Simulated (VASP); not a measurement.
**CsI: a GW gap and what it depends on**

How far does the GW correction to the gap of CsI depend on the settings? The starting structure is a measured crystal structure from the Crystallography Open Database. Cell and atoms stay as given.

Program: VASP 6.6.1. Level of theory: GW on LDA orbitals, with plane waves and PAW data sets made for GW. Results are calculated unless marked as measured.

## (1) The structure

Symmetry: Pm-3m, No. 221, cubic system. The conventional cell has a = 4.567 Å, b = 4.567 Å, c = 4.567 Å, α = 90.00°, β = 90.00°, γ = 90.00°. Nearest to Cs lie 8 I at 3.95 Å. Nearest to I lie 8 Cs at 3.95 Å. Farther neighbours and most contacts between anions are not listed.

## (2) G0W0 (response cutoff 100 eV, 3×3×3 mesh)

It reads the orbitals and their derivatives (WAVECAR and WAVEDER) of a run with the empty bands, which follows a ground-state run; neither is shown.

Contents of INCAR:

```
SYSTEM = CsI
PREC = Accurate
ENCUT = 300
ISMEAR = 0
SIGMA = 0.01
LREAL = .FALSE.
GGA = CA
NBANDS = 220
ALGO = EVGW0
NELMGW = 1
ENCUTGW = 100
NOMEGA = 40
PRECFOCK = Fast
NBANDSGW = 16
LWAVE = .FALSE.
LCHARG = .FALSE.
```

Contents of POSCAR:

```
CsI
1.0
    4.5667000000      0.0000000000      0.0000000000
    0.0000000000      4.5667000000      0.0000000000
    0.0000000000      0.0000000000      4.5667000000
Cs I
1 1
Direct
    0.0000000000      0.0000000000      0.0000000000
    0.5000000000      0.5000000000      0.5000000000
```

Contents of KPOINTS:

```
Automatic mesh
0
Gamma
3 3 3
0 0 0
```

PAW data sets: Cs_sv_GW and I_GW (LDA family, release 64).

Command:

```bash
$ mpirun -np 4 vasp_std
```

The log of the run:

```text
[banner, memory and clock lines left out]
running    4 mpi-ranks, on    1 nodes
 distrk:  each k-point on    4 cores,    1 groups
 distr:  one band on    1 cores,    4 groups

 POSCAR found type information on POSCAR CsI
 POSCAR found :  2 types and       2 ions
|                                                                             |
|           W    W    AA    RRRRR   N    N  II  N    N   GGGG   !!!           |
|           W    W   A  A   R    R  NN   N  II  NN   N  G    G  !!!           |
|           W    W  A    A  R    R  N N  N  II  N N  N  G       !!!           |
|           W WW W  AAAAAA  RRRRR   N  N N  II  N  N N  G  GGG   !            |
|           WW  WW  A    A  R   R   N   NN  II  N   NN  G    G                |
|           W    W  A    A  R    R  N    N  II  N    N   GGGG   !!!           |
|                                                                             |
|     The default for ENCUTGWSOFT is different in this version of VASP.       |
|     please manually set ENCUTGWSOFT =100 in the INCAR file.                 |
|                                                                             |

 LDA part: xc-table for (Slater(with rela. corr.)+CA(PZ))
 , standard interpolation
 found WAVECAR, reading the header
 POSCAR, INCAR and KPOINTS ok, starting setup
 FFT: planning ... GRIDC
 FFT: planning ... GRID_SOFT
 FFT: planning ... GRID
 reading WAVECAR
 the WAVECAR file was read successfully
 initial charge from wavefunction
 available memory per node:    178.91 GB, setting MAXMEM to    183202

 The Fermi energy was updated, please check that it is located mid-gap
 values below the HOMO (VB) or above the LUMO (CB) will cause erroneous energies
 E-fermi :   3.0801

 calculate exact exchange contribution
 the WAVEDER file was read successfully
energies w=
    0.000    0.000    0.876    0.000    1.746    0.000    2.607    0.000
    3.454    0.000    4.285    0.000    5.098    0.000    5.893    0.000
    6.670    0.000    7.432    0.000    8.180    0.000    8.917    0.000
    9.647    0.000   10.374    0.000   11.102    0.000   11.834    0.000
   12.577    0.000   13.336    0.000   14.116    0.000   14.925    0.000
   15.771    0.000   16.664    0.000   17.613    0.000   18.634    0.000
   19.743    0.000   20.961    0.000   22.315    0.000   23.840    0.000
   25.583    0.000   27.605    0.000   29.996    0.000   32.879    0.000
   36.440    0.000   40.964    0.000   46.917    0.000   55.108    0.000
   67.083    0.000   86.206    0.000  121.437    0.000  207.299    0.000
 responsefunction array rank=     220
 LDA part: xc-table for (Slater(with rela. corr.)+CA(PZ))
 , standard interpolation

 min. memory requirement per mpi rank    127.0 MB, per node    507.9 MB

 allocating  10 responsefunctions rank=   220
 shmem allocating  40 responsefunctions rank=   220
 response function shared by NCSHMEM nodes    1
 Doing           10  frequencies on each core in blocks of           40
NQ=   1    0.0000    0.0000    0.0000,
|.........|.........|.........|.........|.........|.........|.........|.........
 performed        119000 updates of chi_q(r,r)
[... 10 lines left out ...]
|.........|.........|.........|.........|.........|.........|.........|.........
 performed        780000 updates of chi_q(r,r)
 total number of BLAS operations        281.80 Gflops
 resolving degeneracies of screened two electron integrals

 calculate QP shifts <psi_nk| G(iteration)W_0 |psi_nk>: iteration 1
 entering main loop
```

It took 18 s on 4 MPI ranks of AMD EPYC 7R43, shared host; peak memory 0.63 GiB; 70 s of CPU time.

The logs omit lines about the potential files and the build; timing stands in the text.

OUTCAR, selected parts (step 2):

```text
ion  position               nearest neighbor table
   1  0.000  0.000  0.000-
   2  0.500  0.500  0.500-

  LATTYP: Found a simple cubic cell.
 ALAT       =     4.5667000000

 Subroutine GETGRP returns: Found 48 space group operations
 (whereof 48 operations were pure point group operations)

The static configuration has the point symmetry O_h .

 Found      4 irreducible k-points:

   k-points           NKPTS =      4   k-points in BZ     NKDIM =     27   number of bands    NBANDS=    220

   dimension x,y,z NGX =    28 NGY =   28 NGZ =   28
   dimension x,y,z NGXF=    56 NGYF=   56 NGZF=   56

   ENCUT  =  300.0 eV  22.05 Ry    4.70 a.u.   6.45  6.45  6.45*2*pi/ulx,y,z

   NELECT =      16.0000    total number of electrons

  energy-cutoff  :      300.00
  volume of cell :       95.24
      direct lattice vectors                 reciprocal lattice vectors
     4.566700000  0.000000000  0.000000000     0.218976504  0.000000000  0.000000000
     0.000000000  4.566700000  0.000000000     0.000000000  0.218976504  0.000000000
     0.000000000  0.000000000  4.566700000     0.000000000  0.000000000  0.218976504

 k-points in reciprocal lattice and weights: Automatic mesh
   0.00000000  0.00000000  0.00000000       0.037
   0.33333333  0.00000000  0.00000000       0.222
   0.33333333  0.33333333  0.00000000       0.444
   0.33333333  0.33333333  0.33333333       0.296

 E-fermi :   3.0801

 QP shifts <psi_nk| G(iteration)W_0 |psi_nk>: iteration 1
 for sc-GW calculations column KS-energies equals QP-energies in previous step
 and V_xc(KS)=  KS-energies - (<T + V_ion + V_H > + <T+V_H+V_ion>^1  + <V_x>^1)
 k-point   1 :       0.0000    0.0000    0.0000
  band No.  KS-energies  QP-energies   sigma(KS)   V_xc(KS)     V^pw_x(r,r')   Z            occupation Imag(sigma)
    ...
      5      -5.6768      -7.2406     -15.0083     -13.0121     -17.3928       0.7834       2.0000       0.1418
      6       1.2707       0.1155     -12.7281     -11.2584     -14.1582       0.7860       2.0000       0.1071
      7       1.2707       0.1155     -12.7281     -11.2584     -14.1582       0.7860       2.0000       0.1071
      8       1.2707       0.1155     -12.7281     -11.2584     -14.1582       0.7860       2.0000       0.1071
      9       4.8896       5.8421      -6.4519      -7.6160      -3.2258       0.8183       0.0000      -0.0910
     10       5.3211       6.1702      -6.2544      -7.2941      -3.0594       0.8166       0.0000      -0.1001
     11       5.3211       6.1702      -6.2544      -7.2941      -3.0594       0.8166       0.0000      -0.1001
     12       9.0442      10.3021      -7.6304      -9.2159      -4.0171       0.7934       0.0000      -0.1288
    ...

 k-point   2 :       0.3333    0.0000    0.0000
  band No.  KS-energies  QP-energies   sigma(KS)   V_xc(KS)     V^pw_x(r,r')   Z            occupation Imag(sigma)
    ...
      5      -5.6263      -7.1884     -15.0716     -13.0848     -17.4347       0.7862       2.0000       0.1361
      6       0.0349      -1.1582     -11.6075     -10.0556     -13.1730       0.7688       2.0000       0.1213
      7       1.1518      -0.0018     -12.5406     -11.0596     -13.9743       0.7790       2.0000       0.1078
      8       1.1518      -0.0018     -12.5406     -11.0596     -13.9743       0.7790       2.0000       0.1078
      9       5.9368       6.8462      -6.2952      -7.4165      -2.9450       0.8110       0.0000      -0.1101
     10       6.6892       7.6409      -6.8964      -8.0780      -3.5425       0.8054       0.0000      -0.1044
     11       7.2417       8.2393      -7.2999      -8.5485      -3.8534       0.7990       0.0000      -0.1178
     12       8.6532       9.5136      -6.3079      -7.3836      -2.7248       0.7999       0.0000      -0.1281
    ...

 k-point   3 :       0.3333    0.3333    0.0000
  band No.  KS-energies  QP-energies   sigma(KS)   V_xc(KS)     V^pw_x(r,r')   Z            occupation Imag(sigma)
    ...
      5      -5.5900      -7.1531     -15.1168     -13.1348     -17.4715       0.7886       2.0000       0.1336
      6       0.3169      -0.8786     -11.9690     -10.4197     -13.5193       0.7716       2.0000       0.1158
      7       0.6267      -0.5690     -12.3839     -10.8485     -13.9159       0.7788       2.0000       0.1118
      8       1.2565       0.0992     -12.6253     -11.1511     -14.0460       0.7850       2.0000       0.1069
      9       5.9051       6.8205      -6.5768      -7.7044      -3.2858       0.8119       0.0000      -0.1034
     10       6.4752       7.4345      -6.7367      -7.9179      -3.4421       0.8121       0.0000      -0.1024
     11       7.6213       8.7013      -7.0978      -8.4346      -3.6795       0.8079       0.0000      -0.1122
     12       8.2549       9.3780      -7.3170      -8.7191      -3.7844       0.8010       0.0000      -0.1222
    ...

 k-point   4 :       0.3333    0.3333    0.3333
  band No.  KS-energies  QP-energies   sigma(KS)   V_xc(KS)     V^pw_x(r,r')   Z            occupation Imag(sigma)
    ...
      5      -5.8835      -7.4573     -14.7681     -12.7576     -17.1861       0.7828       2.0000       0.1532
      6       0.3364      -0.8759     -11.9609     -10.3928     -13.5230       0.7731       2.0000       0.1156
      7       0.3364      -0.8759     -11.9609     -10.3928     -13.5230       0.7731       2.0000       0.1156
      8       0.5220      -0.6722     -12.2062     -10.6667     -13.7388       0.7757       2.0000       0.1127
      9       6.8497       7.8180      -6.7415      -7.9376      -3.3930       0.8096       0.0000      -0.1063
     10       7.5381       8.5205      -6.8983      -8.1201      -3.4458       0.8041       0.0000      -0.1192
     11       7.5381       8.5205      -6.8983      -8.1201      -3.4458       0.8041       0.0000      -0.1192
     12       8.2352       9.3156      -7.3957      -8.7523      -3.7816       0.7964       0.0000      -0.1276
    ...
```

G0W0 (response cutoff 100 eV, 3×3×3 mesh): the quasiparticle gap on this mesh is 5.727 eV, +2.108 eV from the LDA gap on the same points, with 220 bands.

## (3) G0W0 (response cutoff 160 eV, 3×3×3 mesh)

It reads the orbitals and their derivatives (WAVECAR and WAVEDER) of a run with the empty bands, which follows a ground-state run; neither is shown.

INCAR: that of step 2 with these lines changed.

```diff
@@ -7,6 +7,6 @@
 GGA = CA
-NBANDS = 220
+NBANDS = 440
 ALGO = EVGW0
 NELMGW = 1
-ENCUTGW = 100
+ENCUTGW = 160
 NOMEGA = 40
```

POSCAR is that of step 2.

KPOINTS is that of step 2.

Command:

```bash
$ mpirun -np 4 vasp_std
```

The log of the run:

```text
[banner, memory and clock lines left out]
running    4 mpi-ranks, on    1 nodes
[...]
|                                                                             |
|           W    W    AA    RRRRR   N    N  II  N    N   GGGG   !!!           |
|           W    W   A  A   R    R  NN   N  II  NN   N  G    G  !!!           |
|           W    W  A    A  R    R  N N  N  II  N N  N  G       !!!           |
|           W WW W  AAAAAA  RRRRR   N  N N  II  N  N N  G  GGG   !            |
|           WW  WW  A    A  R   R   N   NN  II  N   NN  G    G                |
|           W    W  A    A  R    R  N    N  II  N    N   GGGG   !!!           |
|                                                                             |
|     The default for ENCUTGWSOFT is different in this version of VASP.       |
|     please manually set ENCUTGWSOFT =160 in the INCAR file.                 |
|                                                                             |

 LDA part: xc-table for (Slater(with rela. corr.)+CA(PZ))
[...]
min. memory requirement per mpi rank    292.3 MB, per node   1169.4 MB

 allocating  10 responsefunctions rank=   464
 shmem allocating  40 responsefunctions rank=   464
 response function shared by NCSHMEM nodes    1
 Doing           10  frequencies on each core in blocks of           40
NQ=   1    0.0000    0.0000    0.0000,
|.........|.........|.........|.........|.........|.........|.........|.........
 performed        242000 updates of chi_q(r,r)
[... 5 lines left out ...]
NQ=   3    0.3333    0.3333    0.0000,
|.........|.........|.........|.........|.........|.........|.........|.........
 performed       1149000 updates of chi_q(r,r)
 total number of BLAS operations       1775.01 Gflops
NQ=   4    0.3333    0.3333    0.3333,
|.........|.........|.........|.........|.........|.........|.........|.........
 performed       1574000 updates of chi_q(r,r)
 total number of BLAS operations       2428.79 Gflops
 resolving degeneracies of screened two electron integrals

 calculate QP shifts <psi_nk| G(iteration)W_0 |psi_nk>: iteration 1
 entering main loop
[key lines of the parts left out:]
E-fermi :   3.0801
```

The job ended after 52 s (4 MPI ranks; peak memory 1.3 GiB; 3.4 min of CPU time).

OUTCAR, selected parts (step 3):

```text
 QP shifts <psi_nk| G(iteration)W_0 |psi_nk>: iteration 1
 for sc-GW calculations column KS-energies equals QP-energies in previous step
 and V_xc(KS)=  KS-energies - (<T + V_ion + V_H > + <T+V_H+V_ion>^1  + <V_x>^1)
 k-point   1 :       0.0000    0.0000    0.0000
  band No.  KS-energies  QP-energies   sigma(KS)   V_xc(KS)     V^pw_x(r,r')   Z            occupation Imag(sigma)
    ...
      5      -5.6768      -7.5038     -15.3572     -13.0121     -17.3928       0.7791       2.0000       0.0792
      6       1.2707      -0.0875     -12.9993     -11.2584     -14.1582       0.7802       2.0000       0.0871
      7       1.2707      -0.0875     -12.9993     -11.2584     -14.1582       0.7802       2.0000       0.0871
      8       1.2707      -0.0875     -12.9993     -11.2584     -14.1582       0.7802       2.0000       0.0871
      9       4.8896       5.7606      -6.5514      -7.6160      -3.2258       0.8182       0.0000      -0.0919
     10       5.3211       6.1155      -6.3188      -7.2941      -3.0594       0.8145       0.0000      -0.0994
     11       5.3211       6.1155      -6.3188      -7.2941      -3.0594       0.8145       0.0000      -0.0994
     12       9.0442      10.1847      -7.7790      -9.2159      -4.0171       0.7938       0.0000      -0.1163
    ...

[... 1 part as in an earlier step ...]

[... 2 further parts left out ...]
[key lines of the parts left out:]
E-fermi :   3.0801
```

G0W0 (response cutoff 160 eV, 3×3×3 mesh): the quasiparticle gap on this mesh is 5.848 eV, +2.229 eV from the LDA gap on the same points, with 440 bands.

## (4) G0W0 (response cutoff 240 eV, 3×3×3 mesh)

It reads the orbitals and their derivatives (WAVECAR and WAVEDER) of a run with the empty bands, which follows a ground-state run; neither is shown.

INCAR: that of step 3 with these lines changed.

```diff
@@ -7,6 +7,6 @@
 GGA = CA
-NBANDS = 440
+NBANDS = 808
 ALGO = EVGW0
 NELMGW = 1
-ENCUTGW = 160
+ENCUTGW = 240
 NOMEGA = 40
```

POSCAR is that of step 3.

KPOINTS is that of step 3.

Command:

```bash
$ mpirun -np 4 vasp_std
```

The log of the run:

```text
[banner, memory and clock lines left out]
running    4 mpi-ranks, on    1 nodes
[...]
|                                                                             |
|           W    W    AA    RRRRR   N    N  II  N    N   GGGG   !!!           |
|           W    W   A  A   R    R  NN   N  II  NN   N  G    G  !!!           |
|           W    W  A    A  R    R  N N  N  II  N N  N  G       !!!           |
|           W WW W  AAAAAA  RRRRR   N  N N  II  N  N N  G  GGG   !            |
|           WW  WW  A    A  R   R   N   NN  II  N   NN  G    G                |
|           W    W  A    A  R    R  N    N  II  N    N   GGGG   !!!           |
|                                                                             |
|     The default for ENCUTGWSOFT is different in this version of VASP.       |
|     please manually set ENCUTGWSOFT =240 in the INCAR file.                 |
|                                                                             |

 LDA part: xc-table for (Slater(with rela. corr.)+CA(PZ))
[...]
min. memory requirement per mpi rank    693.0 MB, per node   2771.9 MB

 allocating  10 responsefunctions rank=   812
 shmem allocating  40 responsefunctions rank=   812
 response function shared by NCSHMEM nodes    1
 Doing           10  frequencies on each core in blocks of           40
NQ=   1    0.0000    0.0000    0.0000,
|.........|.........|.........|.........|.........|.........|.........|.........
 performed        449000 updates of chi_q(r,r)
 total number of BLAS operations       2293.26 Gflops
NQ=   2    0.3333    0.0000    0.0000,
|.........|.........|.........|.........|.........|.........|.........|.........
 performed       1234000 updates of chi_q(r,r)
 total number of BLAS operations       6353.54 Gflops
NQ=   3    0.3333    0.3333    0.0000,
|.........|.........|.........|.........|.........|.........|.........|.........
 performed       2122000 updates of chi_q(r,r)
 total number of BLAS operations      11040.56 Gflops
NQ=   4    0.3333    0.3333    0.3333,
|.........|.........|.........|.........|.........|.........|.........|.........
 performed       2907000 updates of chi_q(r,r)
 total number of BLAS operations      15131.19 Gflops
 resolving degeneracies of screened two electron integrals

 calculate QP shifts <psi_nk| G(iteration)W_0 |psi_nk>: iteration 1
 entering main loop
[key lines of the parts left out:]
E-fermi :   3.0801
```

Elapsed: 3.3 min, on 4 MPI ranks; peak memory 3.1 GiB.

Parts of OUTCAR (step 4):

```text
 QP shifts <psi_nk| G(iteration)W_0 |psi_nk>: iteration 1
 for sc-GW calculations column KS-energies equals QP-energies in previous step
 and V_xc(KS)=  KS-energies - (<T + V_ion + V_H > + <T+V_H+V_ion>^1  + <V_x>^1)
 k-point   1 :       0.0000    0.0000    0.0000
  band No.  KS-energies  QP-energies   sigma(KS)   V_xc(KS)     V^pw_x(r,r')   Z            occupation Imag(sigma)
    ...
      5      -5.6768      -7.7009     -15.5963     -13.0121     -17.3928       0.7833       2.0000      -0.0206
      6       1.2707      -0.1907     -13.1230     -11.2584     -14.1582       0.7838       2.0000       0.0469
      7       1.2707      -0.1907     -13.1230     -11.2584     -14.1582       0.7838       2.0000       0.0469
      8       1.2707      -0.1907     -13.1230     -11.2584     -14.1582       0.7838       2.0000       0.0469
      9       4.8896       5.6951      -6.6312      -7.6160      -3.2258       0.8180       0.0000      -0.1233
     10       5.3211       6.0841      -6.3580      -7.2941      -3.0594       0.8151       0.0000      -0.1285
     11       5.3211       6.0841      -6.3580      -7.2941      -3.0594       0.8151       0.0000      -0.1285
     12       9.0442      10.1279      -7.8485      -9.2159      -4.0171       0.7926       0.0000      -0.1648
    ...

[... 1 part as in an earlier step ...]

[... 2 further parts left out ...]
[key lines of the parts left out:]
E-fermi :   3.0801
```

G0W0 (response cutoff 240 eV, 3×3×3 mesh): the quasiparticle gap on this mesh is 5.886 eV, +2.267 eV from the LDA gap on the same points, with 808 bands.

## Rerun on a finer frequency grid

The frequency grid of the run of step 3 drew no warning, which doesn't mean that it is fine enough. NOMEGA = 40 has to cover frequencies up to 200 eV, and near 10 eV its points are 0.71 eV apart. Unless CSHIFT is set, fewer frequencies also mean a wider broadening of the response, and a wide broadening shifts the quasiparticle levels.

The cure is more frequencies, with the end of the grid's dense part (OMEGAMAX) set by hand. CSHIFT is fixed as well, or the broadening would change with every grid. After a fresh ground state and empty bands, the GW step runs with these changes:

```diff
-NOMEGA = 40
+NOMEGA = 384
+MAXMEM = 1400
+OMEGAMAX = 30
+CSHIFT = 0.2
```

MAXMEM only caps each rank's memory. Started by `mpirun -np 11 vasp_std`, it gives these band edges in OUTCAR:

```text
 k-point   1 :       0.0000    0.0000    0.0000
  band No.  KS-energies  QP-energies   sigma(KS)   V_xc(KS)     V^pw_x(r,r')   Z            occupation Imag(sigma)
    ...
      8       1.2707      -0.0601     -12.9659     -11.2584     -14.1582       0.7793       2.0000       0.0112
      9       4.8896       5.7487      -6.5747      -7.6160      -3.2258       0.8251       0.0000      -0.0428
```

The series that tests it:

| run | NOMEGA | OMEGAMAX (eV) | CSHIFT (eV) | spacing near 10 eV (eV) | gap (eV) | wall time |
| --- | --- | --- | --- | --- | --- | --- |
| first run | 40 | default | default | 0.71 | 5.848 | 52 s |
| the same again | 40 | default | default | 0.71 | 5.848 | 30 s |
| test | 192 | 30 | 0.4 | 0.30 | 5.816 | 62 s |
| test | 192 | 30 | 0.2 | 0.30 | 5.822 | 68 s |
| rerun | 384 | 30 | 0.2 | 0.15 | 5.809 | 1.8 min |

Doubling the grid from 192 to 384 points moves the gap by 14 meV. Halving the broadening from 0.4 to 0.2 eV moves it by 6 meV. The rerun is thus converged in the frequency integration to about 0.02 eV. Differences are taken before rounding. The first run was on 4 MPI ranks of AMD EPYC 7R43 (Zen 3), shared host. The new runs used another build of VASP 6.6.1, on 11 MPI ranks of AMD EPYC (Zen 4) in a virtual machine, shared host.

Each of these GW runs was repeated in this way:

| run | first gap (eV) | rerun (eV) | change (eV) | NOMEGA | last doubling (eV) | wall time, on various hosts |
| --- | --- | --- | --- | --- | --- | --- |
| G0W0 on LDA, 220 bands, ENCUTGW 100 eV (step 2) | 5.727 | 5.698 | -0.028 | 40 → 384 | -0.003 | 18 s (4 ranks) → 24 s (4 ranks) |
| G0W0 on LDA, 440 bands, ENCUTGW 160 eV (step 3) | 5.848 | 5.809 | -0.039 | 40 → 384 | -0.014 | 52 s (4 ranks) → 1.8 min (11 ranks) |
| G0W0 on LDA, 808 bands, ENCUTGW 240 eV (step 4) | 5.886 | 5.856 | -0.029 | 40 → 384 | +0.001 | 3.3 min (4 ranks) → 5.6 min (8 ranks) |

The coarse grids put every gap too high, by 0.03 to 0.04 eV. The reruns' values replace them. Differences between these gaps change by up to 0.011 eV. Any other number above that rests on the quasiparticle levels is still that of the coarse grid. The reruns keep the bands, response cutoff and k mesh of the first, so they say nothing about convergence in those.

[end of part 1 of 2]

[Lines on the potential files, build, host, timing and source positions are cut from VASP's logs without a mark.]

[Logs are printed without paths, hosts, clocks, repeated set-up lines and the standing remarks that a program may print on its own settings, such as how far it seeks lower states.]

[Hosts, paths, dates, database ids (printed as entryN), source tags and the programs' standing remarks are cut or masked in the printed files.]
